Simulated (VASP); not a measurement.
# Si5Ge (Pmmm) in VASP: a series of runs, part 2 of 2

VASP 6.6.1. The steps go on from the part before.

## (4) Single point, PBE

This run uses another cell than the first one, of 15.57 Å³/atom, 1.005 times its volume.

Input file INCAR:

```
  PREC = Accurate
  ENCUT = 520
  EDIFF = 1E-6
  ISMEAR = 0
  SIGMA = 0.1
  LREAL = F
  LASPH = T
  NELM = 100
  ALGO = Normal
  ISIF = 2
  LWAVE = F
  LCHARG = F
  GGA = PE
  NBANDS = 26
```

Input file KPOINTS:

```
Automatic mesh
0
Gamma
  6 6 2
```

Input file POSCAR:

```
Si5Ge
1.0
    3.0275226388      0.0000000000      0.0000000000
    0.0000000000      3.4602786749      0.0000000000
    0.0000000000      0.0000000000      8.9177130038
Si Ge
5 1
Direct
    0.0000000000      0.0000000000      0.8386712174
    0.5000000000      0.5000000000      0.0000000000
    0.0000000000      0.0000000000      0.1613287826
    0.5000000000      0.5000000000      0.2997174019
    0.5000000000      0.5000000000      0.7002825981
    0.0000000000      0.0000000000      0.5000000000
```

Potentials or basis: VASP PAW PBE potentials, release 64 (Si, Ge_d).

Started as:

```console
$ cat potpaw_PBE.64/Si/POTCAR potpaw_PBE.64/Ge_d/POTCAR > POTCAR
$ mpirun -np 1 vasp_std > vasp.out
```

OUTCAR:

```text
PREC = Accurate
   ENCUT = 520
   EDIFF = 1E-6
   ISMEAR = 0
   LREAL = F
   LASPH = T
   NELM = 100
   ISIF = 2
   GGA = PE

 ion  position               nearest neighbor table
   1  0.000  0.000  0.839-   5 2.61   5 2.61   5 2.61   5 2.61   2 2.71   2 2.71   2 2.71   2 2.71
                             3 2.88   6 3.02
   2  0.500  0.500  0.000-   4 2.67   5 2.67   1 2.71   3 2.71   1 2.71   3 2.71   1 2.71   3 2.71
                             1 2.71   3 2.71
   3  0.000  0.000  0.161-   4 2.61   4 2.61   4 2.61   4 2.61   2 2.71   2 2.71   2 2.71   2 2.71
                             1 2.88   6 3.02
   4  0.500  0.500  0.300-   3 2.61   3 2.61   3 2.61   3 2.61   2 2.67   6 2.91   6 2.91   6 2.91
                             6 2.91
   5  0.500  0.500  0.700-   1 2.61   1 2.61   1 2.61   1 2.61   2 2.67   6 2.91   6 2.91   6 2.91
                             6 2.91
   6  0.000  0.000  0.500-   4 2.91   5 2.91   4 2.91   5 2.91   4 2.91   5 2.91   4 2.91   5 2.91
                             1 3.02   3 3.02

  LATTYP: Found a simple orthorhombic cell.
 ALAT       =     3.0275226388
 B/A-ratio  =     1.1429406441
 C/A-ratio  =     2.9455479175

  Lattice vectors:

 A1 = (   3.0275226388,   0.0000000000,   0.0000000000)
 A2 = (   0.0000000000,   3.4602786749,   0.0000000000)
 A3 = (   0.0000000000,   0.0000000000,   8.9177130038)
[... 183 lines left out ...]

 E-fermi :   9.1743     XC(G=0): -11.1074

 val. band max:        9.1063473790   @ k =   0.3333   0.0000   0.0000
 cond. band min:       9.2161699134   @ k =   0.0000   0.5000   0.5000
 fundamental gap:      0.1098225344
 Fermi energy:         9.1743453873

 k-point     1 :       0.0000    0.0000    0.0000
  band No.  band energies     occupation
      1     -15.6927      2.00000
      2     -15.6574      2.00000
      3     -15.6499      2.00000
      4     -15.6432      2.00000
      5     -15.6231      2.00000
      6      -4.9711      2.00000
[... 685 lines left out ...]
     25      12.2613      0.00000
     26      14.6909      0.00000

 [... further k-points ...]
[... 5 lines left out ...]
  --------------------------------------------------------------------------------------
  -------------------------------------------------------------------------------------
  Total       -0.0932297      0.0410596     -0.0489739     -0.0000000      0.0000000      0.0000000
  in kB       -1.5988686      0.7041628     -0.8398912     -0.0000000      0.0000000      0.0000000
  external PRESSURE =      -0.5781990 kB  Pullay stress =       0.0000000 kB

 VOLUME and BASIS-vectors are now :
 -----------------------------------------------------------------------------
  energy-cutoff  :      520.00
  volume of cell :       93.42
      direct lattice vectors                 reciprocal lattice vectors
     3.027522639  0.000000000  0.000000000     0.330303063  0.000000000  0.000000000
     0.000000000  3.460278675  0.000000000     0.000000000  0.288994065  0.000000000
     0.000000000  0.000000000  8.917713004     0.000000000  0.000000000  0.112136374

 POSITION                                       TOTAL-FORCE (eV/Angst)
 -----------------------------------------------------------------------------------
      0.00000      0.00000      7.47903        -0.000000      0.000000     -0.002716
      1.51376      1.73014      0.00000        -0.000000     -0.000000      0.000000
      0.00000      0.00000      1.43868         0.000000     -0.000000      0.002716
      1.51376      1.73014      2.67279         0.000000     -0.000000      0.010623
      1.51376      1.73014      6.24492        -0.000000     -0.000000     -0.010623
      0.00000      0.00000      4.45886        -0.000000     -0.000000      0.000000
 -----------------------------------------------------------------------------------
    total drift:                                0.000000      0.000000      0.000000

  FREE ENERGIE OF THE ION-ELECTRON SYSTEM (eV)
  ---------------------------------------------------
  free  energy   TOTEN  =       -28.7559710514 eV

  energy  without entropy=      -28.7495995112  energy(sigma->0) =      -28.75278528
```

OSZICAR:

```text
N       E                     dE             d eps       ncg     rms          rms(c)
DAV:   1     0.199102477150E+03    0.19910E+03   -0.14507E+04  2026   0.201E+03
DAV:   2     0.966820202170E-01   -0.19901E+03   -0.18515E+03  1838   0.561E+02
DAV:   3    -0.279589896935E+02   -0.28056E+02   -0.27253E+02  2020   0.105E+02
DAV:   4    -0.289938725928E+02   -0.10349E+01   -0.10286E+01  2130   0.206E+01
DAV:   5    -0.290149643240E+02   -0.21092E-01   -0.21076E-01  2156   0.339E+00    0.601E+00
DAV:   6    -0.287966657326E+02    0.21830E+00   -0.44686E-01  2218   0.498E+00    0.343E+00
DAV:   7    -0.287653240751E+02    0.31342E-01   -0.13538E-01  1964   0.169E+00    0.150E+00
DAV:   8    -0.287564669405E+02    0.88571E-02   -0.34503E-02  2050   0.949E-01    0.261E-01
DAV:   9    -0.287560267287E+02    0.44021E-03   -0.36520E-03  2042   0.280E-01    0.207E-01
DAV:  10    -0.287559927918E+02    0.33937E-04   -0.38596E-04  2078   0.110E-01    0.104E-01
DAV:  11    -0.287559708961E+02    0.21896E-04   -0.57708E-05  2064   0.407E-02    0.122E-02
DAV:  12    -0.287559710514E+02   -0.15533E-06   -0.59665E-06  2024   0.124E-02
   1 F= -.28755971E+02 E0= -.28752785E+02  d E =-.637154E-02
```

stdout:

```text
POSCAR found type information on POSCAR SiGe
 POSCAR found :  2 types and       6 ions
 scaLAPACK will be used
 LDA part: xc-table for (Slater+PW92), standard interpolation
 POSCAR, INCAR and KPOINTS ok, starting setup
 FFT: planning ... GRIDC
 FFT: planning ... GRID_SOFT
 FFT: planning ... GRID
 WAVECAR not read
 entering main loop
```

Run time: 46 s. Hardware: 1 thread of Intel Xeon 6975P-C, shared host; peak memory 0.24 GiB.

What came out:

- Free energy: -28.7560 eV
- Pressure: -0.1 GPa
- Largest force: 0.011 eV/Å
- Band gap on the k mesh: zero (band 17 reaches 12.15 eV, above the bottom of band 18 at 6.49 eV)

Forces on the atoms (eV/Å):
```
Si   0.000  0.000 -0.003
Si   0.000  0.000  0.000
Si   0.000  0.000  0.003
Si   0.000  0.000  0.011
Si   0.000  0.000 -0.011
Ge   0.000  0.000  0.000
```

Levels at points of the mesh, in eV from the Fermi level:
```
           k point  band 14  band 15  band 16  band 17  band 18  band 19
(0.00, 0.00, 0.00)    -0.38     0.15     0.17     0.49     1.26     1.56
(0.50, 0.00, 0.00)    -2.64    -2.45     0.45     0.62     1.78     2.05
(0.00, 0.50, 0.00)    -3.37    -3.30     2.77     2.97     3.82     4.05
(0.50, 0.50, 0.00)    -5.21    -4.60    -4.14    -4.07    -0.88    -0.88
(0.00, 0.00, 0.50)    -1.32    -0.27     0.27     1.10     1.16     1.25
(0.50, 0.00, 0.50)     0.52     0.61     0.76     0.89     1.11     1.15
(0.00, 0.50, 0.50)     0.04     0.07     0.30     0.52     2.83     3.11
(0.50, 0.50, 0.50)    -4.24    -3.63    -2.97    -2.75    -2.69    -2.61
```

## (5) Relaxation of cell and atoms, PBE

This run uses another cell than the first one, of 15.88 Å³/atom, 1.024 times its volume.

Input file INCAR:

```
SYSTEM = Si5Ge
ALGO = Normal ; EDIFF = 1E-6
EDIFFG = -0.04 ; ENCUT = 600
GGA = PE ; IBRION = 2
ISIF = 3 ; ISMEAR = 0
LASPH = .TRUE. ; LCHARG = .FALSE.
LREAL = .FALSE. ; LWAVE = .FALSE.
NELM = 100 ; NSW = 90
PREC = Accurate ; SIGMA = 0.1
```

Input file KPOINTS:

```
k-points
0
G
  6 4 2
  0 0 0
```

Input file POSCAR:

```
Si5Ge
1.0
    2.8211855700      0.0000000000      0.0000000000
    0.0000000000      3.9897589000      0.0000000000
    0.0000000000      0.0000000000      8.4635567200
Si Ge
5 1
Direct
    0.0000000000      0.0000000000      0.8333333300
    0.5000000000      0.5000000000      0.0000000000
    0.0000000000      0.0000000000      0.1666666700
    0.5000000000      0.5000000000      0.3333333300
    0.5000000000      0.5000000000      0.6666666700
    0.0000000000      0.0000000000      0.5000000000
```

Started as:

```console
$ cat potpaw_PBE.64/Si/POTCAR potpaw_PBE.64/Ge_d/POTCAR > POTCAR
$ mpirun -np 1 vasp_std > vasp.out
```

Run time: 6.8 min. Hardware: 1 thread of Intel Xeon 6975P-C, shared host; peak memory 0.26 GiB.

It converged, with:

| Property | Result |
| --- | --- |
| Free energy | -28.5197 eV |
| Relaxed volume | 15.51 Å³/atom |
| Relaxed cell | a = 2.841 Å, b = 3.684 Å, c = 8.893 Å, α = 90.00°, β = 90.00°, γ = 90.00° |
| Space group after relaxing (to 0.05 Å) | Pmmm (No. 47) |
| Energy gained by relaxing | 92.6 meV/atom |
| Ionic steps | 20 |
| Pressure after relaxing | 0.0 GPa |
| Largest force after relaxing | 0.020 eV/Å |

Forces on the atoms (eV/Å):
```
Si   0.000  0.000  0.020
Si   0.000  0.000  0.000
Si   0.000  0.000 -0.020
Si   0.000  0.000 -0.015
Si   0.000  0.000  0.015
Ge   0.000  0.000  0.000
```

Stress tensor (GPa, compression positive):
```
-0.07  0.00  0.00
 0.00  0.02  0.00
 0.00  0.00 -0.10
```

The path:
```csv
step,energy change (eV),largest force (eV/Å),pressure (GPa),volume (Å³)
1,0.0000,0.5314,-2.33,95.26
2,-0.3114,0.5862,0.37,91.99
3,-0.3209,0.5785,1.19,91.46
4,-0.3213,0.5786,1.32,91.32
5,-0.3647,0.4925,-0.12,92.69
6,-0.3995,0.4152,-3.33,96.09
7,-0.4206,0.3906,-3.19,95.94
8,-0.4789,0.3225,-2.70,95.46
9,-0.5439,0.0739,-1.43,94.51
10,-0.5448,0.0860,-1.09,94.37
11,-0.5448,0.0717,-1.22,94.40
12,-0.5503,0.0659,-0.63,93.67
13,-0.5524,0.0730,0.33,92.54
14,-0.5527,0.0711,0.17,92.77
15,-0.5538,0.0705,0.18,92.77
16,-0.5545,0.0705,0.20,92.76
17,-0.5546,0.0703,0.19,92.76
18,-0.5551,0.0568,0.03,92.95
19,-0.5553,0.0404,-0.17,93.17
20,-0.5557,0.0197,-0.05,93.08
```

Final structure:
```yaml
crystal:
  lattice:
    - [2.84125, 0.00000, 0.00000]
    - [0.00000, 3.68381, 0.00000]
    - [0.00000, 0.00000, 8.89305]
  atoms:
    - { symbol: Si, position: [0.00000, 0.00000, 0.85063] }
    - { symbol: Si, position: [0.50000, 0.50000, 0.00000] }
    - { symbol: Si, position: [0.00000, 0.00000, 0.14937] }
    - { symbol: Si, position: [0.50000, 0.50000, 0.29957] }
    - { symbol: Si, position: [0.50000, 0.50000, 0.70043] }
    - { symbol: Ge, position: [0.00000, 0.00000, 0.50000] }
```

Levels at points of the mesh, in eV from the Fermi level:
```tsv
k point	band 15	band 16	band 17	band 18	band 19	band 20
(0.00, 0.00, 0.00)	-1.13	-0.82	1.40	2.00	2.73	3.43
(0.50, 0.00, 0.00)	-1.88	-0.26	-0.20	1.15	1.24	1.38
(0.00, 0.50, 0.00)	-3.48	3.70	3.99	4.31	4.41	5.07
(0.50, 0.50, 0.00)	-4.35	-4.25	-4.12	-0.77	-0.64	0.58
(0.00, 0.00, 0.50)	-1.08	0.08	0.13	1.34	1.50	2.07
(0.50, 0.00, 0.50)	-0.12	0.75	1.07	1.11	1.12	1.17
(0.00, 0.50, 0.50)	-0.15	0.02	0.26	4.36	4.48	5.53
(0.50, 0.50, 0.50)	-3.34	-3.01	-2.94	-2.69	-2.37	-1.58
```

Caveat: the k points lie up to 0.43 Å⁻¹ apart in the final cell; the bands computed are all filled at some k points, so no gap is given.

## (6) Relaxation of cell and atoms, PBE

Input file INCAR:

```
SYSTEM = Si5Ge
ALGO     = Normal         ! electronic algorithm
EDIFF    = 1E-6           ! SCF threshold, eV
EDIFFG   = -0.04          ! ionic threshold
ENCUT    = 600            ! plane-wave cutoff, eV
GGA      = PE             ! functional
IBRION   = 2              ! ionic algorithm
ISIF     = 3              ! what is computed and relaxed
ISMEAR   = 0              ! smearing method
LASPH    = .TRUE.         ! aspherical terms in the spheres
LCHARG   = .FALSE.        ! write CHGCAR
LREAL    = .FALSE.        ! projectors in reciprocal space
LWAVE    = .FALSE.        ! write WAVECAR
NELM     = 60             ! most SCF steps
NSW      = 90             ! ionic steps
PREC     = Accurate       ! precision mode
SIGMA    = 0.1            ! smearing width, eV
```

Input file KPOINTS:

```
k-points
0
G
  6 6 2
  0 0 0
```

Input file POSCAR:

```
Si5Ge
1.0
    2.8372020219      0.0000000000      0.0000000000
    0.0000000000      3.6846098248      0.0000000000
    0.0000000000      0.0000000000      8.8958338658
Si Ge
5 1
Direct
    0.0000000000      0.0000000000      0.8513930907
    0.5000000000      0.5000000000      0.0000000000
    0.0000000000      0.0000000000      0.1486069093
    0.5000000000      0.5000000000      0.2996268065
    0.5000000000      0.5000000000      0.7003731935
    0.0000000000      0.0000000000      0.5000000000
```

Potentials or basis: VASP PAW PBE potentials, release 64 (Si, Ge_d).

Started as:

```console
$ cat potpaw_PBE.64/Si/POTCAR potpaw_PBE.64/Ge_d/POTCAR > POTCAR
$ mpirun -np 1 vasp_std > vasp.out
```

Run time: 10 min. Hardware: 1 thread of Intel Xeon 6975P-C, shared host; peak memory 0.27 GiB.

It converged, with:

```
Free energy                            : -28.7558 eV
Relaxed volume                         : 15.60 Å³/atom
Relaxed cell                           : a = 3.029 Å, b = 3.461 Å, c = 8.927 Å, α = 90.00°, β = 90.00°, γ = 90.00°
Space group after relaxing (to 0.05 Å) : Pmmm (No. 47)
Energy gained by relaxing              : 40.8 meV/atom
Ionic steps                            : 19
Pressure after relaxing                : -0.2 GPa
Largest force after relaxing           : 0.019 eV/Å
```

Forces on the atoms (eV/Å):
```
Si   0.000  0.000 -0.008
Si   0.000  0.000  0.000
Si   0.000  0.000  0.008
Si   0.000  0.000  0.019
Si   0.000  0.000 -0.019
Ge   0.000  0.000  0.000
```

Stress tensor (GPa, compression positive):
```
-0.26  0.00  0.00
 0.00 -0.01  0.00
 0.00  0.00 -0.20
```

The path:
| step | energy change (eV) | largest force (eV/Å) | pressure (GPa) | volume (Å³) |
| --- | --- | --- | --- | --- |
| 1 | 0.0000 | 0.3754 | 0.03 | 93.00 |
| 2 | -0.0647 | 0.4192 | -0.16 | 93.02 |
| 3 | -0.1488 | 0.2772 | 0.40 | 92.90 |
| 4 | -0.1558 | 0.2218 | 0.73 | 92.84 |
| 5 | -0.1409 | 0.0980 | 1.50 | 92.67 |
| 6 | -0.1544 | 0.1386 | 1.02 | 92.77 |
| 7 | -0.1574 | 0.1857 | 0.83 | 92.81 |
| 8 | -0.2004 | 0.0897 | -0.58 | 94.74 |
| 9 | -0.2010 | 0.1077 | -0.72 | 94.96 |
| 10 | -0.2125 | 0.1927 | -0.93 | 95.15 |
| 11 | -0.2150 | 0.1654 | -0.89 | 95.09 |
| 12 | -0.2329 | 0.1369 | -0.34 | 94.18 |
| 13 | -0.2270 | 0.1803 | 1.44 | 91.73 |
| 14 | -0.2416 | 0.1331 | 0.52 | 93.03 |
| 15 | -0.2418 | 0.1286 | 0.39 | 93.19 |
| 16 | -0.2436 | 0.0738 | -0.01 | 93.52 |
| 17 | -0.2436 | 0.0684 | -0.11 | 93.56 |
| 18 | -0.2446 | 0.0427 | -0.11 | 93.57 |
| 19 | -0.2450 | 0.0186 | -0.16 | 93.59 |

Final structure:
```xyz
6
Lattice="3.0293 0.0000 0.0000 0.0000 3.4606 0.0000 0.0000 0.0000 8.9274" Properties=species:S:1:pos:R:3 pbc="T T T"
Si    0.0000    0.0000    7.4883
Si    1.5147    1.7303    0.0000
Si    0.0000    0.0000    1.4391
Si    1.5147    1.7303    2.6718
Si    1.5147    1.7303    6.2556
Ge    0.0000    0.0000    4.4637
```

Levels at points of the mesh, in eV from the Fermi level:
```csv
k point,band 13,band 14,band 15,band 16,band 17,band 18,band 19,band 20
"(0.00, 0.00, 0.00)",-1.51,-0.36,0.14,0.17,0.49,1.25,1.55,2.84
"(0.50, 0.00, 0.00)",-2.80,-2.64,-2.45,0.45,0.62,1.78,2.05,2.37
"(0.00, 0.50, 0.00)",-3.70,-3.36,-3.29,2.76,2.97,3.80,4.03,4.13
"(0.50, 0.50, 0.00)",-5.23,-5.20,-4.59,-4.12,-4.05,-0.89,-0.89,0.05
"(0.00, 0.00, 0.50)",-2.15,-1.32,-0.26,0.26,1.09,1.17,1.26,2.60
"(0.50, 0.00, 0.50)",-5.63,0.51,0.60,0.76,0.88,1.09,1.14,1.53
"(0.00, 0.50, 0.50)",-6.18,0.03,0.06,0.30,0.52,2.82,3.10,3.80
"(0.50, 0.50, 0.50)",-5.78,-4.25,-3.63,-2.96,-2.74,-2.68,-2.60,-2.00
```

Caveat: the k points lie up to 0.35 Å⁻¹ apart in the final cell; the bands computed are all filled at some k points, so no gap is given.

## (7) The runs side by side

```csv
task,cell,k mesh,cutoff (eV),gap on the mesh (eV),pressure (GPa),relaxed volume (Å³/atom),largest force (eV/Å)
single point,"a = 2.837, b = 3.685, c = 8.896 Å, 6 atoms",6 × 4 × 2,520,none,0.0,-,0.02
single point,"a = 2.821, b = 3.990, c = 8.464 Å, 6 atoms",6 × 4 × 2,520,none,-2.3,-,0.53
single point,"a = 3.028, b = 3.460, c = 8.918 Å, 6 atoms",6 × 6 × 2,520,none,-0.1,-,0.01
relaxation of cell and atoms,"relaxed from a = 2.821, b = 3.990, c = 8.464 Å, 6 atoms",6 × 4 × 2,600,-,0.0,15.51,0.02
relaxation of cell and atoms,"relaxed from a = 2.837, b = 3.685, c = 8.896 Å, 6 atoms",6 × 6 × 2,600,-,-0.2,15.60,0.02
```

Alike in all rows: level PBE; potentials or basis VASP PAW PBE potentials, release 64 (Si, Ge_d); no spin polarisation; smearing gaussian 0.1 eV.

Caveats: some runs use coarse meshes; the bands computed are all filled at some k points, so no gap is given (some runs).

Total energies depend on the potentials used, so only differences within one code and one set of settings carry meaning.

The «fundamental gap» in VASP's log is the distance between the sampled levels on either side of the Fermi energy, which even a metal has on a finite mesh.

Follow-up:

There is a warning in the output of some of the VASP runs behind these results:

```
Your highest band is occupied at some k-points! Unless you are
performing a calculation for an insulator or semiconductor, without
unoccupied bands, you have included TOO FEW BANDS!! Please increase
the parameter NBANDS in file INCAR to ensure that the highest band
is unoccupied at all k-points. It is always recommended to include
a few unoccupied bands to accelerate the convergence of
molecular-dynamics runs (even for insulators or semiconductors),
since the presence of unoccupied bands improves wavefunction
prediction and helps to suppress 'band-crossings'.
```

With so few bands the highest one wasn't always empty. A run without an empty band can't tell whether further states should be occupied, and if they should, its results are off.

The runs in the next table were repeated with the change shown and all else as before. The warning no longer appears. No other runs are compared here.

| run | change | quantity | first run | second run |
| --- | --- | --- | --- | --- |
| Si5Ge, PBE, 6×4×2 mesh | NBANDS default → 30 | energy per atom, σ → 0 (eV) | -4.7523 | -4.7522 |
| Si5Ge, PBE, 6×6×2 mesh | NBANDS default → 30 | relaxed volume per atom (Å³) | 15.60 | 15.60 |

The values in the table hardly move, which could only be known by checking.

All runs used VASP 6.6.1, the later ones in a build with local bug fixes. The second runs took 9.3 min each on one core of an Intel Xeon, on a shared host.
